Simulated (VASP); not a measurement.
# GaAs: zone-centre modes, functional by functional, part 2 of 3

How much do the zone-centre frequencies of GaAs depend on the functional? The starting structure is a measured crystal structure from the Crystallography Open Database.

VASP 6.6.1.

Results so far: LDA T2 269.3 cm⁻¹.

## Step 3: Modes with LDA at the measured cell

Level of this step: LDA; plane waves and PAW (As, Ga_d) (VASP).

A relaxation of the atoms in the fixed cell, not shown, had nothing to move.

Input file INCAR:

```
SYSTEM = GaAs
PREC = Accurate
ENCUT = 450
EDIFF = 1E-08
NELM = 100
ISMEAR = 0
SIGMA = 0.03
LREAL = .FALSE.
ALGO = Normal
GGA = CA
NBANDS = 15
LORBIT = 11
LWAVE = .FALSE.
LCHARG = .FALSE.
KPAR = 4
IBRION = 8
LEPSILON = .TRUE.
ISIF = 2
```

Input file POSCAR:

```
GaAs
1.0
    0.0000000000      2.8268500000      2.8268500000
    2.8268500000      0.0000000000      2.8268500000
    2.8268500000      2.8268500000      0.0000000000
As Ga
1 1
Direct
    0.7500000000      0.7500000000      0.7500000000
    0.0000000000      0.0000000000      0.0000000000
```

Input file KPOINTS:

```
Automatic mesh
0
Gamma
10 10 10
0 0 0
```

Potentials, in the order of the species: As and Ga_d (LDA family, release 64).

Run with:

```sh
mpirun -np 4 vasp_std
```

The log of the run:

```text
[... set-up lines as in an earlier step ...]
 entering main loop
       N       E                     dE             d eps       ncg     rms          rms(c)
DAV:   1     0.771203058283E+02    0.77120E+02   -0.84816E+03  1466   0.150E+03
DAV:   2    -0.365777056038E+01   -0.80778E+02   -0.77488E+02  1543   0.297E+02
DAV:   3    -0.976730815182E+01   -0.61095E+01   -0.60857E+01  1739   0.667E+01
DAV:   4    -0.985969995480E+01   -0.92392E-01   -0.92375E-01  1590   0.908E+00
[...]
DAV:  11    -0.963561907752E+01   -0.49269E-05   -0.64310E-06  1662   0.395E-02    0.216E-03
DAV:  12    -0.963561897114E+01    0.10638E-06   -0.43457E-07  1966   0.907E-03    0.177E-03
DAV:  13    -0.963561897235E+01   -0.12110E-08   -0.69730E-08  1767   0.202E-03
   1 F= -.96356190E+01 E0= -.96356190E+01  d E =-.241742E-12
 Linear response reoptimize wavefunctions to high precision
DAV:   1    -0.963561897255E+01   -0.19736E-09   -0.10845E-09  1373   0.270E-04
DAV:   2    -0.963561897254E+01    0.16371E-10   -0.10625E-10  1041   0.107E-04
 Linear response G [H, r] |phi>, progress :
  Direction:   1
[...]
RMM:  15    -0.444992594516E-01   -0.22632E-07   -0.74986E-09  4122   0.990E-06    0.295E-08
 first order change of Fermi-energy   0.19518E+00
 force on displaced ion       1 direction 1 :  -9.100  -0.000  -0.000
 Born effective charge ion    1 direction 1 :  -2.315   0.000   0.000
 Linear response progress:
  Degree of freedom:   2/  2
       N       E                     dE             d eps       ncg     rms          rms(c)
RMM:   1    -0.167233804738E+00   -0.16723E+00    0.98840E-02  6481   0.843E+00
RMM:   2    -0.165499521628E+00    0.17343E-02   -0.24663E-02  9743   0.134E+00    0.436E-02
RMM:   3    -0.165777067921E+00   -0.27755E-03   -0.36833E-03 10156   0.404E-01    0.273E-02
RMM:   4    -0.165616268147E+00    0.16080E-03   -0.16054E-03 10829   0.177E-01    0.946E-03
[...]
RMM:  13    -0.165604137456E+00    0.59958E-07   -0.23687E-07 10632   0.716E-05    0.716E-07
RMM:  14    -0.165604133727E+00    0.37289E-08   -0.14974E-07 10204   0.427E-05    0.642E-07
RMM:  15    -0.165604140364E+00   -0.66370E-08   -0.44272E-08  9760   0.298E-05    0.519E-08
 first order change of Fermi-energy  -0.21159E+00
 force on displaced ion       2 direction 1 :  -9.055   0.000   0.000
 Born effective charge ion    2 direction 1 :   2.118   0.000   0.000
 Born effective charges drift removed
 Linear response finished
```

Wall time 3.5 min (4 MPI ranks of Intel Xeon Platinum 8259CL at 2.50GHz (Skylake/Cascade Lake), shared host); peak memory 1.4 GiB; 14 min of CPU time.

From OUTCAR (step 3):

```text
  Total       -0.4734226     -0.4734226     -0.4734226      0.0000000     -0.0000000      0.0000000
  in kB      -16.7888621    -16.7888621    -16.7888621      0.0000000     -0.0000000      0.0000000
  external PRESSURE =     -16.7888621 kB  Pullay stress =       0.0000000 kB

 POSITION                                       TOTAL-FORCE (eV/Angst)
 -----------------------------------------------------------------------------------
      4.24027      4.24027      4.24027        -0.000000      0.000000     -0.000000
      0.00000      0.00000      0.00000         0.000000     -0.000000      0.000000
 -----------------------------------------------------------------------------------
    total drift:                               -0.000001     -0.000001     -0.000000

 MACROSCOPIC STATIC DIELECTRIC TENSOR (including local field effects in DFT)
 ------------------------------------------------------
          42.608218    -0.000000     0.000000
[... 6 lines left out ...]
           2.178560     0.000000    -0.000000
           0.000000     2.178560     0.000000
          -0.000000     0.000000     2.178560
 ------------------------------------------------------

[... 1 part as in an earlier step ...]

[... 1 further part left out ...]
```

With LDA at the measured cell the mode is T2 261.4 cm⁻¹, -7.9 cm⁻¹ from LDA.

## Step 4: Modes with PBEsol

PBEsol restores the gradient expansion of exchange and is tuned for the cells of solids. The cell comes from a relaxation at this level, not shown (45.36 Å³).

Changes to INCAR since step 3:

```diff
@@ -9,3 +9,3 @@
 ALGO = Normal
-GGA = CA
+GGA = PS
 NBANDS = 15
```

Input file POSCAR:

```
GaAs
1.0
    0.0000000000      2.8305139169      2.8305139169
    2.8305139169      0.0000000000      2.8305139169
    2.8305139169      2.8305139169      0.0000000000
As Ga
1 1
Direct
    0.7500000000      0.7500000000      0.7500000000
    0.0000000000      0.0000000000      0.0000000000
```

KPOINTS is that of step 3.

PAW data sets: As and Ga_d (PBE family, release 64).

Run with:

```sh
mpirun -np 4 vasp_std
```

The log of the run:

```text
[banner, memory and clock lines left out]
running    4 mpi-ranks, on    1 nodes
[...]
|                                                                             |
|               ----> ADVICE to this user running VASP <----                  |
|                                                                             |
|     You enforced a specific xc type in the INCAR file but a different       |
|     [... a line on the potential file left out ...]
|     I HOPE YOU KNOW WHAT YOU ARE DOING!                                     |
|                                                                             |

 LDA part: xc-table for (Slater+PW92), standard interpolation
 POSCAR, INCAR and KPOINTS ok, starting setup
[...]
entering main loop
       N       E                     dE             d eps       ncg     rms          rms(c)
DAV:   1     0.783917444798E+02    0.78392E+02   -0.84679E+03  1450   0.152E+03
DAV:   2    -0.309463787628E+01   -0.81486E+02   -0.78167E+02  1571   0.301E+02
[...]
RMM:  14    -0.436235565046E-01    0.24279E-08   -0.43787E-07  5949   0.907E-06    0.594E-08
 first order change of Fermi-energy   0.82111E-01
 force on displaced ion       1 direction 1 :  -9.169  -0.000  -0.000
 Born effective charge ion    1 direction 1 :  -2.284   0.000   0.000
 Linear response progress:
  Degree of freedom:   2/  2
       N       E                     dE             d eps       ncg     rms          rms(c)
RMM:   1    -0.165090773042E+00   -0.16509E+00    0.73898E-02  6500   0.801E+00
RMM:   2    -0.163610729925E+00    0.14800E-02   -0.24669E-02  9769   0.133E+00    0.426E-02
RMM:   3    -0.163851736777E+00   -0.24101E-03   -0.33130E-03 10211   0.384E-01    0.276E-02
RMM:   4    -0.163618462832E+00    0.23327E-03   -0.13221E-03 10815   0.162E-01    0.756E-03
[...]
RMM:  14    -0.163612700480E+00   -0.11702E-07   -0.15450E-07 10789   0.419E-05    0.277E-07
RMM:  15    -0.163612694239E+00    0.62419E-08   -0.13197E-07  9333   0.281E-05    0.237E-07
RMM:  16    -0.163612688516E+00    0.57225E-08   -0.62842E-08  7807   0.225E-05    0.293E-08
 first order change of Fermi-energy  -0.83690E-01
 force on displaced ion       2 direction 1 :  -9.125   0.000   0.000
 Born effective charge ion    2 direction 1 :   2.123   0.000   0.000
 Born effective charges drift removed
 Linear response finished
```

The job ended after 3.7 min (4 MPI ranks; peak memory 1.5 GiB; 15 min of CPU time).

From OUTCAR (step 4):

```text
  Total        0.0003240      0.0003240      0.0003240      0.0000000      0.0000000      0.0000000
  in kB        0.0114457      0.0114457      0.0114457      0.0000000      0.0000000      0.0000000
  external PRESSURE =       0.0114457 kB  Pullay stress =       0.0000000 kB

 POSITION                                       TOTAL-FORCE (eV/Angst)
 -----------------------------------------------------------------------------------
      4.24577      4.24577      4.24577         0.000000     -0.000000     -0.000000
      0.00000      0.00000      0.00000        -0.000000      0.000000      0.000000
 -----------------------------------------------------------------------------------
    total drift:                               -0.000001     -0.000001     -0.000000

 MACROSCOPIC STATIC DIELECTRIC TENSOR (including local field effects in DFT)
 ------------------------------------------------------
          27.490687    -0.000000     0.000000
[... 6 lines left out ...]
           2.128480     0.000000     0.000000
           0.000000     2.128480     0.000000
           0.000000     0.000000     2.128480
 ------------------------------------------------------

[... 1 part as in an earlier step ...]

[... 1 further part left out ...]
```

With PBEsol the mode is T2 262.4 cm⁻¹, -6.9 cm⁻¹ from LDA.

## Step 5: Modes with PBE

PBE, the usual starting point, adds the gradient of the density. The cell comes from a relaxation at this level, not shown (47.49 Å³).

Changes to INCAR since step 4:

```diff
@@ -9,3 +9,3 @@
 ALGO = Normal
-GGA = PS
+GGA = PE
 NBANDS = 15
```

Input file POSCAR:

```
GaAs
1.0
    0.0000000000      2.8743427208      2.8743427208
    2.8743427208      0.0000000000      2.8743427208
    2.8743427208      2.8743427208      0.0000000000
As Ga
1 1
Direct
    0.7500000000      0.7500000000      0.7500000000
    0.0000000000      0.0000000000      0.0000000000
```

KPOINTS is that of step 4.

Run with:

```sh
mpirun -np 4 vasp_std
```

The log of the run:

```text
[banner, memory and clock lines left out]
running    4 mpi-ranks, on    1 nodes
[...]
LDA part: xc-table for (Slater+PW92), standard interpolation
 POSCAR, INCAR and KPOINTS ok, starting setup
[...]
entering main loop
       N       E                     dE             d eps       ncg     rms          rms(c)
DAV:   1     0.769051442097E+02    0.76905E+02   -0.83471E+03  1458   0.150E+03
DAV:   2    -0.248087403256E+01   -0.79386E+02   -0.75982E+02  1536   0.291E+02
DAV:   3    -0.833271627796E+01   -0.58518E+01   -0.58308E+01  1746   0.652E+01
DAV:   4    -0.842309313366E+01   -0.90377E-01   -0.90354E-01  1695   0.912E+00
[...]
DAV:  12    -0.827186893427E+01   -0.36650E-06   -0.12962E-06  1830   0.154E-02    0.150E-03
DAV:  13    -0.827186934613E+01   -0.41186E-06   -0.53689E-07  1627   0.535E-03    0.597E-04
DAV:  14    -0.827186934210E+01    0.40259E-08   -0.10246E-08  1512   0.120E-03
   1 F= -.82718693E+01 E0= -.82718693E+01  d E =-.136174E-06
 Linear response reoptimize wavefunctions to high precision
[...]
RMM:  14    -0.437140148909E-01    0.15234E-08    0.38220E-07  5807   0.101E-05    0.824E-08
 first order change of Fermi-energy   0.32725E-03
 force on displaced ion       1 direction 1 :  -8.494   0.000   0.000
 Born effective charge ion    1 direction 1 :  -2.807   0.000   0.000
 Linear response progress:
  Degree of freedom:   2/  2
       N       E                     dE             d eps       ncg     rms          rms(c)
RMM:   1    -0.164497251610E+00   -0.16450E+00    0.66385E-02  6496   0.790E+00
RMM:   2    -0.163366850302E+00    0.11304E-02   -0.25085E-02  9736   0.131E+00    0.411E-02
RMM:   3    -0.163485204616E+00   -0.11835E-03   -0.32393E-03 10195   0.384E-01    0.262E-02
RMM:   4    -0.163262730848E+00    0.22247E-03   -0.14674E-03 10712   0.167E-01    0.816E-03
[...]
RMM:  14    -0.163230996810E+00   -0.11060E-07   -0.75553E-07 10580   0.510E-05    0.400E-07
RMM:  15    -0.163230965837E+00    0.30973E-07   -0.46416E-07  9627   0.361E-05    0.311E-07
RMM:  16    -0.163230985909E+00   -0.20072E-07   -0.61984E-07  8731   0.291E-05    0.553E-08
 first order change of Fermi-energy   0.46541E-04
 force on displaced ion       2 direction 1 :  -8.581   0.000   0.000
 Born effective charge ion    2 direction 1 :   2.470   0.000   0.000
 Born effective charges drift removed
 Linear response finished
```

Elapsed: 3.8 min, on 4 MPI ranks; peak memory 1.5 GiB.

Parts of OUTCAR (step 5):

```text
  Total       -0.0020046     -0.0020046     -0.0020046     -0.0000000      0.0000000      0.0000000
  in kB       -0.0676214     -0.0676214     -0.0676214     -0.0000000      0.0000000      0.0000000
  external PRESSURE =      -0.0676214 kB  Pullay stress =       0.0000000 kB

 POSITION                                       TOTAL-FORCE (eV/Angst)
 -----------------------------------------------------------------------------------
      4.31151      4.31151      4.31151        -0.000000     -0.000000     -0.000000
      0.00000      0.00000      0.00000         0.000000      0.000000      0.000000
 -----------------------------------------------------------------------------------
    total drift:                               -0.000003     -0.000003     -0.000003

 MACROSCOPIC STATIC DIELECTRIC TENSOR (including local field effects in DFT)
 ------------------------------------------------------
         301.843646     0.000000    -0.000000
[... 5 lines left out ...]
 ------------------------------------------------------
           3.117563     0.000000     0.000000
           0.000000     3.117563     0.000000
           0.000000     0.000000     3.117563
 ------------------------------------------------------

[... 1 part as in an earlier step ...]

[... 1 further part left out ...]
```

With PBE the mode is T2 253.6 cm⁻¹, -15.7 cm⁻¹ from LDA.

## Step 6: Modes with PBEsol + D3(BJ)

D3 with Becke-Johnson damping keeps a finite attraction at short range. The cell comes from a relaxation at this level, not shown (44.04 Å³).

Changes to INCAR since step 5:

```diff
@@ -9,3 +9,4 @@
 ALGO = Normal
-GGA = PE
+GGA = PS
+IVDW = 12
 NBANDS = 15
@@ -15,4 +16,6 @@
 KPAR = 4
-IBRION = 8
-LEPSILON = .TRUE.
+IBRION = 6
+NFREE = 2
+POTIM = 0.015
+NSW = 1
 ISIF = 2
```

Input file POSCAR:

```
GaAs
1.0
    0.0000000000      2.8029313216      2.8029313216
    2.8029313216      0.0000000000      2.8029313216
    2.8029313216      2.8029313216      0.0000000000
As Ga
1 1
Direct
    0.7500000000      0.7500000000      0.7500000000
    0.0000000000      0.0000000000      0.0000000000
```

KPOINTS is that of step 5.

Run with:

```sh
mpirun -np 4 vasp_std
```

The log of the run:

```text
[banner, memory and clock lines left out]
running    4 mpi-ranks, on    1 nodes
[...]
[... a notice as in an earlier step ...]

 LDA part: xc-table for (Slater+PW92), standard interpolation
 POSCAR, INCAR and KPOINTS ok, starting setup
[...]
entering main loop
       N       E                     dE             d eps       ncg     rms          rms(c)
DAV:   1     0.746228633651E+02    0.74623E+02   -0.84399E+03  1466   0.153E+03
DAV:   2    -0.352421111681E+01   -0.78147E+02   -0.74824E+02  1606   0.289E+02
DAV:   3    -0.920412037155E+01   -0.56799E+01   -0.56608E+01  1711   0.651E+01
DAV:   4    -0.928734561710E+01   -0.83225E-01   -0.83213E-01  1765   0.874E+00
[...]
DAV:  12    -0.908089041603E+01   -0.38007E-07   -0.87236E-07  1874   0.149E-02    0.181E-03
DAV:  13    -0.908089041602E+01    0.95497E-11   -0.17765E-07  1767   0.351E-03    0.552E-04
DAV:  14    -0.908089041468E+01    0.13424E-08   -0.51460E-09  1370   0.553E-04
   1 F= -.96947048E+01 E0= -.96947048E+01  d E =-.224940E-20
[... from here on, the cycles between the ionic steps are left out ...]
   2 F= -.96935974E+01 E0= -.96935974E+01  d E =-.245027E-13
   3 F= -.96935971E+01 E0= -.96935971E+01  d E =-.204552E-12
   4 F= -.96936028E+01 E0= -.96936028E+01  d E =-.367343E-12
   5 F= -.96936031E+01 E0= -.96936031E+01  d E =-.526985E-13
 Finite differences progress:
  Degree of freedom:   2/  2
  Displacement:        2/  2
  Total:               4/  4
```

Wall time 52 s (4 MPI ranks); peak memory 1.2 GiB.

Parts of OUTCAR (step 6):

```text
 Edisp (eV)   -0.61381

 Edisp (eV)   -0.61381

  Total      -0.00375    -0.00101    -0.00101     0.00000     0.12476     0.00000
  in kB      -0.13645    -0.03692    -0.03692     0.00000     4.53841     0.00000
  external pressure =       -0.07 kB  Pullay stress =        0.00 kB

 POSITION                                       TOTAL-FORCE (eV/Angst)
 -----------------------------------------------------------------------------------
      4.20440      4.20440      4.20440        -0.147315      0.000000      0.000000
     -0.01500      0.00000      0.00000         0.147315     -0.000000     -0.000000
 -----------------------------------------------------------------------------------
    total drift:                               -0.000766      0.000001      0.000001

  FREE ENERGIE OF THE ION-ELECTRON SYSTEM (eV)
  ---------------------------------------------------
  free  energy   TOTEN  =        -9.6936030513 eV

  energy  without entropy=       -9.6936030513  energy(sigma->0) =       -9.69360305

[... 1 part as in an earlier step ...]

[... 2 further parts left out ...]
[key lines of the parts left out:]
E-fermi :   4.2254
```

The last energy, forces and stress in OUTCAR belong to the last displaced cell, not to that of POSCAR.

With PBEsol + D3(BJ) the mode is T2 272.1 cm⁻¹, +2.8 cm⁻¹ from LDA.

## Step 7: Modes with r2SCAN

r2SCAN adds the kinetic-energy density, costs more than a GGA and is run with LASPH. The cell comes from a relaxation at this level, not shown (45.51 Å³).

Changes to INCAR since step 6:

```diff
@@ -9,4 +9,4 @@
 ALGO = Normal
-GGA = PS
-IVDW = 12
+METAGGA = R2SCAN
+LASPH = .TRUE.
 NBANDS = 15
```

Input file POSCAR:

```
GaAs
1.0
    0.0000000000      2.8337141344      2.8337141344
    2.8337141344      0.0000000000      2.8337141344
    2.8337141344      2.8337141344      0.0000000000
As Ga
1 1
Direct
    0.7500000000      0.7500000000      0.7500000000
    0.0000000000      0.0000000000      0.0000000000
```

KPOINTS is that of step 6.

Run with:

```sh
mpirun -np 4 vasp_std
```

The log of the run:

```text
[banner, memory and clock lines left out]
running    4 mpi-ranks, on    1 nodes
[...]
[... a notice as in an earlier step ...]

 LDA part: xc-table for (None), standard interpolation
 POSCAR, INCAR and KPOINTS ok, starting setup
[...]
entering main loop
       N       E                     dE             d eps       ncg     rms          rms(c)
DAV:   1     0.612046527895E+02    0.61205E+02   -0.86926E+03  1433   0.158E+03
DAV:   2    -0.228381809305E+02   -0.84043E+02   -0.80767E+02  1550   0.305E+02
DAV:   3    -0.290450725723E+02   -0.62069E+01   -0.61840E+01  1683   0.692E+01
DAV:   4    -0.291363847583E+02   -0.91312E-01   -0.91296E-01  1728   0.925E+00
[...]
DAV:  14    -0.270555728690E+02   -0.33001E-06   -0.93179E-09  1321   0.159E-03    0.806E-05
DAV:  15    -0.270555728049E+02    0.64130E-07   -0.70201E-10  1013   0.331E-04    0.384E-05
DAV:  16    -0.270555727956E+02    0.92896E-08   -0.21552E-10   964   0.213E-04
   1 F= -.27055573E+02 E0= -.27055573E+02  d E =-.978997E-22
[... from here on, the cycles between the ionic steps are left out ...]
   2 F= -.27054512E+02 E0= -.27054512E+02  d E =-.121814E-13
   3 F= -.27054509E+02 E0= -.27054509E+02  d E =-.483234E-15
   4 F= -.27054404E+02 E0= -.27054404E+02  d E =-.535993E-15
   5 F= -.27054406E+02 E0= -.27054406E+02  d E =-.583592E-14
 Finite differences progress:
  Degree of freedom:   2/  2
  Displacement:        2/  2
  Total:               4/  4
```

The job ended after 4.1 min (4 MPI ranks; peak memory 1.1 GiB; 16 min of CPU time).

Parts of OUTCAR (step 7):

```text
  Total       -0.0034447      0.0044697      0.0044697      0.0000000      0.1005604      0.0000000
  in kB       -0.1212746      0.1573574      0.1573574      0.0000000      3.5402936      0.0000000
  external PRESSURE =       0.0644801 kB  Pullay stress =       0.0000000 kB

 POSITION                                       TOTAL-FORCE (eV/Angst)
 -----------------------------------------------------------------------------------
      4.25057      4.25057      4.25057        -0.147185     -0.000000     -0.000000
     -0.01500      0.00000      0.00000         0.147185      0.000000      0.000000
 -----------------------------------------------------------------------------------
    total drift:                                0.013699      0.000011      0.000013

  FREE ENERGIE OF THE ION-ELECTRON SYSTEM (eV)
  ---------------------------------------------------
  free  energy   TOTEN  =       -27.0544058802 eV

  energy  without entropy=      -27.0544058802  energy(sigma->0) =      -27.05440588

[... 1 part as in an earlier step ...]

[... 2 further parts left out ...]
[key lines of the parts left out:]
E-fermi :   3.7965
```

With r2SCAN the mode is T2 269.0 cm⁻¹, -0.3 cm⁻¹ from LDA.

## A fault in the set-up: too coarse a k mesh for the dielectric tensor

The dielectric tensor of the phonon run in step 5 comes from a 10×10×10 mesh. It converges far more slowly with the k mesh than the energy does, because the transitions with the least energy weigh most and often lie in a small part of the zone. VASP doesn't warn of that, so only denser meshes can show it.

The rerun has a denser mesh (without the modes, to save time). Changes to INCAR:

```diff
-KPAR = 4
-IBRION = 8
```

KPOINTS:

```
Automatic mesh
0
Gamma
60 60 60
0 0 0
```

VASP rounds the bands to 16 for these ranks. Before and after:

| run | k mesh | ε∞ xx | wall time |
| --- | --- | --- | --- |
| first run | 10×10×10 | 301.844 | 3.8 min |
| the same again | 10×10×10 | 301.845 | 33 s (on 32 ranks) |
| test | 15×15×15 | 99.284 | 49 s (on 32 ranks) |
| test | 20×20×20 | 50.436 | 1.9 min (on 32 ranks) |
| test | 30×30×30 | 25.618 | 6.3 min (on 32 ranks) |
| test | 40×40×40 | 19.731 | 33 min (on 8 ranks) |
| rerun | 60×60×60 | 16.868 | 2.5 h |

The series hasn't fully settled: in its last step ε∞ xx goes from 19.731 to 16.868 (-14.5 %), so the rerun's values aren't final. The first run was on 4 MPI ranks of Intel Xeon Platinum 8259CL at 2.50GHz (Skylake/Cascade Lake), shared host. The new runs used another build of VASP 6.6.1, and the rerun was on 4 MPI ranks of AMD EPYC (Zen 5) in a virtual machine, shared host.

The same test was made on these other runs of the study (* still moving at the end of its series):

| run | quantity | first | rerun | wall time, on various hosts |
| --- | --- | --- | --- | --- |
| LDA phonon run (step 3), rerun on 60×60×60 | ε∞ xx | 42.608 | 14.720* | 3.5 min (4 ranks) → 3 h (4 ranks) |
| PBEsol phonon run (step 4), rerun on 30×30×30 | ε∞ xx | 27.491 | 14.450* | 3.7 min (4 ranks) → 13 min (8 ranks) |

ε∞ xx goes from 301.844 to 16.868 (-94.4 %). These values supersede the first ones. Other numbers and conclusions that rest on the first run may be off too.

(Continued in part 3 of 3.)

[Lines on the potential files, build, host, timing and source positions are cut from VASP's logs without a mark.]

[Logs are printed without paths, hosts, clocks, repeated set-up lines and the standing remarks that a program may print on its own settings, such as how far it seeks lower states.]

[Hosts, paths, dates, database ids (printed as entryN), source tags and the programs' standing remarks are cut or masked in the printed files.]
